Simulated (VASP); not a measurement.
The system is InSb5.

```
In Sb
1.0
     3.53250    0.00000    0.00000
     0.00000    3.53250    0.00000
     0.00000    0.00000   14.96354
In Sb
1 5
Cartesian
  1.7662 1.7662 0.0000
  1.7662 1.7662 5.0050
  1.7662 1.7662 9.9585
  0.0000 0.0000 2.6334
  0.0000 0.0000 12.3302
  0.0000 0.0000 7.4818
```

The cell was built from a structure type or drawn by symmetry, and may not be a known phase.

* Program: VASP 6.6.1
* Task: relaxation of cell and atoms
* Functional: PBE
* Potentials or basis: VASP PAW PBE potentials, release 64 (In_d, Sb)
* Cutoff: 600 eV
* k mesh: 6 × 6 × 1
* Occupations: gaussian, width 0.1 eV
* Spin: no spin polarisation

At the start: pressure -5.4 GPa; volume 31.12 Å³/atom.

Q: Where does the relaxation end?

A: Over 9 steps the energy falls by 78.3 meV/atom and the volume is 27.07 Å³/atom (-13.0 %); space group P4/mmm (No. 123, to 0.1 Å) before and after.

Step by step:
```tsv
step	energy change (eV)	largest force (eV/Å)	pressure (GPa)	volume (Å³)
1	0.0000	0.0994	-5.40	186.72
2	-0.4388	0.2697	1.36	159.78
3	-0.4538	0.2086	0.02	163.34
4	-0.4536	0.2019	-0.14	163.79
5	-0.4583	0.1742	-0.14	163.65
6	-0.4667	0.0937	-0.12	163.23
7	-0.4591	0.1464	0.10	162.37
8	-0.4679	0.0520	-0.07	163.00
9	-0.4697	0.0350	0.11	162.41
```

Final structure:
```yaml
crystal:
  lattice:
    - [3.38081, 0.00000, 0.00000]
    - [0.00000, 3.38081, 0.00000]
    - [0.00000, 0.00000, 14.20883]
  atoms:
    - { symbol: In, position: [0.50000, 0.50000, 0.00000] }
    - { symbol: Sb, position: [0.50000, 0.50000, 0.33624] }
    - { symbol: Sb, position: [0.50000, 0.50000, 0.66376] }
    - { symbol: Sb, position: [0.00000, 0.00000, 0.17178] }
    - { symbol: Sb, position: [0.00000, 0.00000, 0.82822] }
    - { symbol: Sb, position: [0.00000, 0.00000, 0.50000] }
```

Caveat: the k points lie up to 0.44 Å⁻¹ apart in the final cell; the highest band isn't always empty, so the run may have too few bands.

Cost: the PBE cell relaxation behind this (6 atoms in its input) took 7.4 min on one MPI rank of Intel Xeon Platinum 8259CL (Skylake/Cascade Lake). Launch command: `mpirun -np 1 vasp_std > vasp.out`. The host was shared with other jobs.

A closer look at the VASP input:

The output of the VASP run above holds a warning:

```
Your highest band is occupied at some k-points! Unless you are
performing a calculation for an insulator or semiconductor, without
unoccupied bands, you have included TOO FEW BANDS!! Please increase
the parameter NBANDS in file INCAR to ensure that the highest band
is unoccupied at all k-points. It is always recommended to include
a few unoccupied bands to accelerate the convergence of
molecular-dynamics runs (even for insulators or semiconductors),
since the presence of unoccupied bands improves wavefunction
prediction and helps to suppress 'band-crossings'.
```

With 23 bands the highest one wasn't always empty. A run without an empty band can't tell whether further states should be occupied, and if they should, its results are off.

So the calculation was run again with this line in the INCAR, and nothing else changed:

```
NBANDS = 33
```

The warning no longer appears.

|  | first run | second run |
| --- | --- | --- |
| energy per atom, σ → 0 (eV) | -3.6632 | -3.6774 |
| relaxed volume per atom (Å³) | 27.07 | 27.08 |
| relaxed length of the first cell vector (Å) | 3.381 | 3.380 |
| relaxed length of the third cell vector (Å) | 14.209 | 14.220 |

With the change the energy per atom falls by 0.0142 eV. As far as this setting goes, the second run's values are the better ones. But the second run ends far from its input cell, whose plane waves it kept, so it should be relaxed again from there. The other settings and the input cell are as before, and weren't tested. The table's cell vectors are those of the input file, which needn't be the axes named or drawn above.

Both runs used VASP 6.6.1, the later one in a build with local bug fixes that don't change this comparison. The second took 5.1 min on one core of an Intel Xeon 6975P-C, on a shared host.
